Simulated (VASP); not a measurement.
# MgB2 (P6/mmm) in VASP: further runs, part 2 of 2

VASP 6.6.1. The steps go on from the part before.

### 5 Single point, PBE (biaxial strain in the a-b plane: -3.0 %)

INCAR

```
PREC = Accurate
ENCUT = 600
EDIFF = 1E-6
ISMEAR = 0
SIGMA = 0.1
LREAL = F
LASPH = T
NELM = 120
ALGO = Normal
ISIF = 2
LWAVE = F
LCHARG = F
GGA = PE
NBANDS = 15
GGA_COMPAT = F
```

KPOINTS

```
regular mesh
0
Gamma
  15 15 12
```

POSCAR

```
MgB2
1.0
    2.9805838513      0.0000000000      0.0000000000
   -1.4902919256      2.5812613333      0.0000000000
    0.0000000000      0.0000000000      3.5954029986
Mg B
1 2
Direct
    0.0000000000      0.0000000000      0.0000000000
    0.6666666667      0.3333333333      0.5000000000
    0.3333333333      0.6666666667      0.5000000000
```

Potentials or basis: VASP PAW PBE potentials, release 64 (Mg_sv, B).

Launch:

```console
$ cat potpaw_PBE.64/Mg_sv/POTCAR potpaw_PBE.64/B/POTCAR > POTCAR
$ mpirun -np 1 vasp_std > vasp.out
```

OUTCAR:

```text
PREC = Accurate
   ENCUT = 600
   EDIFF = 1E-6
   ISMEAR = 0
   LREAL = F
   LASPH = T
   NELM = 120
   ISIF = 2
   GGA = PE

 ion  position               nearest neighbor table
   1  0.000  0.000  0.000-
   2  0.667  0.333  0.500-   3 1.72   3 1.72   3 1.72
   3  0.333  0.667  0.500-   2 1.72   2 1.72   2 1.72

  LATTYP: Found a hexagonal cell.
 ALAT       =     2.9805838513
 C/A-ratio  =     1.2062747361

  Lattice vectors:

[... 613 lines left out ...]
     10      10.6398      0.00000
     11      11.3069      0.00000
     12      14.0848      0.00000
     13      14.8753      0.00000
     14      17.7134      0.00000
     15      20.6410      0.00000

 [... further k-points ...]
[... 5 lines left out ...]
  --------------------------------------------------------------------------------------
  -------------------------------------------------------------------------------------
  Total        2.8045492      2.8045492     -0.7107151      0.0000000     -0.0000000     -0.0000000
  in kB      162.4399150    162.4399150    -41.1647236      0.0000000     -0.0000000     -0.0000000
  external PRESSURE =      94.5717022 kB  Pullay stress =       0.0000000 kB

 VOLUME and BASIS-vectors are now :
 -----------------------------------------------------------------------------
  energy-cutoff  :      600.00
  volume of cell :       27.66
      direct lattice vectors                 reciprocal lattice vectors
     2.980583851  0.000000000  0.000000000     0.335504737  0.193703750  0.000000000
    -1.490291926  2.581261333  0.000000000     0.000000000  0.387407500  0.000000000
     0.000000000  0.000000000  3.595402999     0.000000000  0.000000000  0.278132938

 POSITION                                       TOTAL-FORCE (eV/Angst)
 -----------------------------------------------------------------------------------
      0.00000      0.00000      0.00000         0.000000     -0.000000      0.000000
      1.49029      0.86042      1.79770        -0.000000      0.000000     -0.000000
     -0.00000      1.72084      1.79770         0.000000     -0.000000      0.000000
 -----------------------------------------------------------------------------------
    total drift:                               -0.000000      0.000000      0.000000

  FREE ENERGIE OF THE ION-ELECTRON SYSTEM (eV)
  ---------------------------------------------------
  free  energy   TOTEN  =       -15.2372537149 eV

  energy  without entropy=      -15.2334696305  energy(sigma->0) =      -15.23536167
```

OSZICAR:

```text
N       E                     dE             d eps       ncg     rms          rms(c)
DAV:   1     0.102687640675E+03    0.10269E+03   -0.10261E+04  5702   0.128E+03
DAV:   2    -0.138482197688E+02   -0.11654E+03   -0.11167E+03  7112   0.332E+02
DAV:   3    -0.173634700787E+02   -0.35153E+01   -0.34940E+01  8119   0.564E+01
DAV:   4    -0.174067902923E+02   -0.43320E-01   -0.43317E-01  6456   0.608E+00
DAV:   5    -0.174076701444E+02   -0.87985E-03   -0.87984E-03  7879   0.711E-01    0.743E+00
DAV:   6    -0.155127947474E+02    0.18949E+01   -0.11445E+00  7007   0.799E+00    0.326E+00
DAV:   7    -0.152420765148E+02    0.27072E+00   -0.56704E-01  7336   0.462E+00    0.896E-01
DAV:   8    -0.152477586859E+02   -0.56822E-02   -0.78786E-02  6608   0.257E+00    0.440E-01
DAV:   9    -0.152372988782E+02    0.10460E-01   -0.10680E-02  6685   0.862E-01    0.685E-02
DAV:  10    -0.152372557755E+02    0.43103E-04   -0.88723E-04  7350   0.252E-01    0.316E-02
DAV:  11    -0.152372784428E+02   -0.22667E-04   -0.34797E-05  6734   0.485E-02    0.192E-02
DAV:  12    -0.152372541641E+02    0.24279E-04   -0.38566E-05  6895   0.399E-02    0.380E-03
DAV:  13    -0.152372537149E+02    0.44917E-06   -0.14977E-06  6461   0.960E-03
   1 F= -.15237254E+02 E0= -.15235362E+02  d E =-.378408E-02
```

stdout:

```text
POSCAR found type information on POSCAR MgB
 POSCAR found :  2 types and       3 ions
 scaLAPACK will be used
 LDA part: xc-table for (Slater+PW92), standard interpolation
 POSCAR, INCAR and KPOINTS ok, starting setup
 FFT: planning ... GRIDC
 FFT: planning ... GRID_SOFT
 FFT: planning ... GRID
 WAVECAR not read
 entering main loop
```

Wall time 26 s (1 thread of Intel Xeon 6975P-C (Granite Rapids), shared host); peak memory 0.21 GiB.

What came out:

```yaml
Free_energy: -15.2373 eV
Pressure: 9.5 GPa
Band_gap_on_the_k_mesh: zero (band 8 reaches 7.05 eV, above the bottom of band 9 at 3.48 eV)
```

Levels at points of the mesh, in eV from the Fermi level:
| k point | band 4 | band 5 | band 6 | band 7 | band 8 | band 9 | band 10 | band 11 | band 12 | band 13 |
| --- | --- | --- | --- | --- | --- | --- | --- | --- | --- | --- |
| (0.00, 0.00, 0.00) | -42.00 | -12.81 | -3.66 | 0.60 | 0.60 | 0.81 | 7.02 | 7.02 | 9.45 | 10.67 |
| (0.00, 0.00, 0.50) | -42.01 | -11.63 | -7.88 | 0.91 | 0.91 | 7.24 | 7.24 | 8.80 | 8.83 | 11.28 |

Caveat: the cell differs from its parent crystal (biaxial strain in the a-b plane: -3.0 %); the cutoff is under 1.25 times the usual one of these potentials, so pressure, stress and relaxed cells hold a basis-set (Pulay) error.

### 6 Single point, PBE (biaxial strain in the a-b plane: +3.0 %)

INCAR

```
  PREC = Accurate
  ENCUT = 600
  EDIFF = 1E-6
  ISMEAR = 0
  SIGMA = 0.1
  LREAL = False
  LASPH = True
  NELM = 120
  ALGO = Normal
  ISIF = 2
  LWAVE = False
  LCHARG = False
  GGA = PE
  NBANDS = 15
  GGA_COMPAT = False
```

KPOINTS

```
Automatic mesh
0
Gamma
  15 15 12
```

POSCAR

```
MgB2
1.0
    3.1649498627      0.0000000000      0.0000000000
   -1.5824749313      2.7409269828      0.0000000000
    0.0000000000      0.0000000000      3.4682571166
Mg B
1 2
Direct
    0.0000000000      0.0000000000      0.0000000000
    0.6666666667      0.3333333333      0.5000000000
    0.3333333333      0.6666666667      0.5000000000
```

Potentials or basis: VASP PAW PBE potentials, release 64 (Mg_sv, B).

Launch:

```console
$ cat potpaw_PBE.64/Mg_sv/POTCAR potpaw_PBE.64/B/POTCAR > POTCAR
$ mpirun -np 1 vasp_std > vasp.out
```

It took 37 s on 1 thread of Intel Xeon 6975P-C (Granite Rapids), shared host; peak memory 0.22 GiB.

It converged, with:

- Free energy: -15.2615 eV
- Pressure: -7.5 GPa
- Band gap on the k mesh: zero (band 8 reaches 6.81 eV, above the bottom of band 9 at 2.83 eV)

Stress tensor (GPa, compression positive):
```
-12.02   0.00   0.00
  0.00 -12.02   0.00
  0.00   0.00   1.48
```

Levels at points of the mesh, in eV from the Fermi level:
```tsv
k point	band 4	band 5	band 6	band 7	band 8	band 9	band 10	band 11	band 12	band 13
(0.00, 0.00, 0.00)	-41.88	-12.16	-2.42	0.15	0.15	2.26	5.74	5.74	7.05	9.40
(0.00, 0.00, 0.50)	-41.88	-10.80	-7.11	0.59	0.59	6.17	6.17	7.28	8.78	10.77
```

Caveat: the cell differs from its parent crystal (biaxial strain in the a-b plane: +3.0 %); the cutoff is under 1.25 times the usual one of these potentials, so pressure, stress and relaxed cells hold a basis-set (Pulay) error.

### 7 Summary

| cell | gap on the mesh (eV) | pressure (GPa) |
| --- | --- | --- |
| a = 3.027, b = 3.027, c = 3.564 Å, angles 90.0, 90.0, 120.0°, 3 atoms | none | 4.4 |
| a = 2.934, b = 2.934, c = 3.627 Å, angles 90.0, 90.0, 120.0°, 3 atoms | none | 15.2 |
| a = 3.211, b = 3.211, c = 3.436 Å, angles 90.0, 90.0, 120.0°, 3 atoms | none | -10.7 |
| a = 2.981, b = 2.981, c = 3.595 Å, angles 90.0, 90.0, 120.0°, 3 atoms | none | 9.5 |
| a = 3.165, b = 3.165, c = 3.468 Å, angles 90.0, 90.0, 120.0°, 3 atoms | none | -7.5 |

Alike in all rows: task single point; level PBE; potentials or basis VASP PAW PBE potentials, release 64 (Mg_sv, B); no spin polarisation; k mesh 15 × 15 × 12; cutoff (eV) 600; smearing gaussian 0.1 eV.

Caveats: the cutoff is under 1.25 times the usual one of these potentials, so pressure, stress and relaxed cells hold a basis-set (Pulay) error.

Total energies depend on the potentials used, so only differences within one code and one set of settings carry meaning.

Checking the settings:

A setting needs another look in the VASP runs behind these results. With these potentials the plane-wave cutoff is too low for an accurate stress. An incomplete basis shows most in the stress, where it acts as a false pressure (Pulay stress), and so also in a relaxed cell. The usual choice for stresses is about 1.3 times the largest ENMAX.

The runs in the next table were repeated with the change shown and all else as before.

| run | change | quantity | first run | second run |
| --- | --- | --- | --- | --- |
| step 5: MgB2, PBE, 15×15×12 mesh, Mg_sv, input cell of 9.22 Å³ per atom | ENCUT 600 → 650 | pressure (GPa) | 9.46 | 9.25 |
| MgB2, PBE, 15×15×12 mesh, Mg_sv, input cell of 9.02 Å³ per atom; its input isn't in this part, but step 7 uses its results | ENCUT 600 → 650 | pressure (GPa) | 15.15 | 14.95 |
| MgB2, PBE, 15×15×12 mesh, Mg_sv, input cell of 9.42 Å³ per atom; its input isn't in this part, but step 7 uses its results | ENCUT 600 → 650 | pressure (GPa) | 4.41 | 4.21 |
| step 6: MgB2, PBE, 15×15×12 mesh, Mg_sv, input cell of 10.03 Å³ per atom | ENCUT 600 → 650 | pressure (GPa) | -7.52 | -7.69 |
| MgB2, PBE, 15×15×12 mesh, Mg_sv, input cell of 10.23 Å³ per atom; its input isn't in this part, but step 7 uses its results | ENCUT 600 → 650 | pressure (GPa) | -10.65 | -10.82 |

As far as this setting goes, the second runs' values are the better ones. The other settings and the input cells are as before, and weren't tested. What the text above works out from the first values needs another look.

All runs used VASP 6.6.1, the later ones in a build with local bug fixes that don't change this comparison. The second runs took 32 s to 60 s each on one core of an Intel Xeon, on a shared host.
